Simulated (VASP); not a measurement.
Input of a VASP 6.6.1 run:

Contents of INCAR:

```
  PREC = Accurate
  ENCUT = 600
  EDIFF = 1E-6
  ISMEAR = -1
  SIGMA = 0.02
  LREAL = F
  LASPH = T
  NELM = 60
  ALGO = Normal
  ISIF = 3
  LWAVE = F
  LCHARG = F
  LDIPOL = T
  IDIPOL = 3
  DIPOL = 0.5 0.5 0.500
  GGA = PE
  IBRION = 2
  NSW = 80
  EDIFFG = -0.005
```

The input KPOINTS:

```
Automatic mesh
0
Gamma
  6 6 1
```

Contents of POSCAR:

```
WSe2
1.0
    4.2587262600      0.0000000000      0.0000000000
   -2.1293631300      3.6881651289      0.0000000000
    0.0000000000      0.0000000000     18.0000000000
W Se
1 2
Direct
    0.0000000000      0.0000000000      0.5000000000
    0.3333333333      0.6666666667      0.5961379128
    0.6666666667      0.3333333333      0.4038620872
```

Potentials or basis: VASP PAW PBE potentials, release 64 (W_sv, Se).

Command:

```bash
$ cat potpaw_PBE.64/W_sv/POTCAR potpaw_PBE.64/Se/POTCAR > POTCAR
$ mpirun -np 1 vasp_std > vasp.out
```

What does it give for the relaxed cell?

a = 3.293 Å, b = 3.293 Å, c = 17.634 Å, α = 90.00°, β = 90.00°, γ = 120.00°.

Predict the band gap on the k mesh.

zero (band 13 reaches 0.15 eV, above the bottom of band 14 at -0.23 eV).

Final structure:
```
W Se
1.0
     3.29278    0.00000    0.00000
    -1.64639    2.85163    0.00000
     0.00000    0.00000   17.63396
W Se
1 2
Cartesian
  0.0000 0.0000 8.8170
  0.0000 1.9011 10.5414
  1.6464 0.9505 7.0925
```

Caveat: spin-orbit coupling is left out, which moves the levels of the heavy elements.

Time and hardware: the PBE cell relaxation behind this (3 atoms in its input) took 8.9 min of wall time on one MPI rank of Intel Xeon 6975P-C (Granite Rapids). The host was shared with other jobs, which can slow a run.

A closer look at the VASP input:

A setting needs another look in the VASP run above. ISIF = 3 relaxes the whole cell, including the vector across the vacuum. That length has no physical value to relax to, so the relaxed volume means nothing, and if the vacuum shrinks the periodic images begin to interact. Only the in-plane vectors should relax.

The run was repeated with this line in the INCAR, all else as before:

```
LATTICE_CONSTRAINTS = .TRUE. .TRUE. .FALSE.
```

|  | first run | second run |
| --- | --- | --- |
| length of the vector across the vacuum (Å) | 17.634 | 18.000 |
| relaxed length of the first cell vector (Å) | 3.293 | 3.293 |
| relaxed length of the second cell vector (Å) | 3.293 | 3.293 |

The first run's third vector and volume are artefacts of the relaxation. The in-plane vectors agree to 0.002 Å, so those stand.

Both runs used VASP 6.6.1, the later one in a build with local bug fixes that don't change this comparison. The second took 10 min on one core of an Intel Xeon Platinum 8375C, on a shared host.
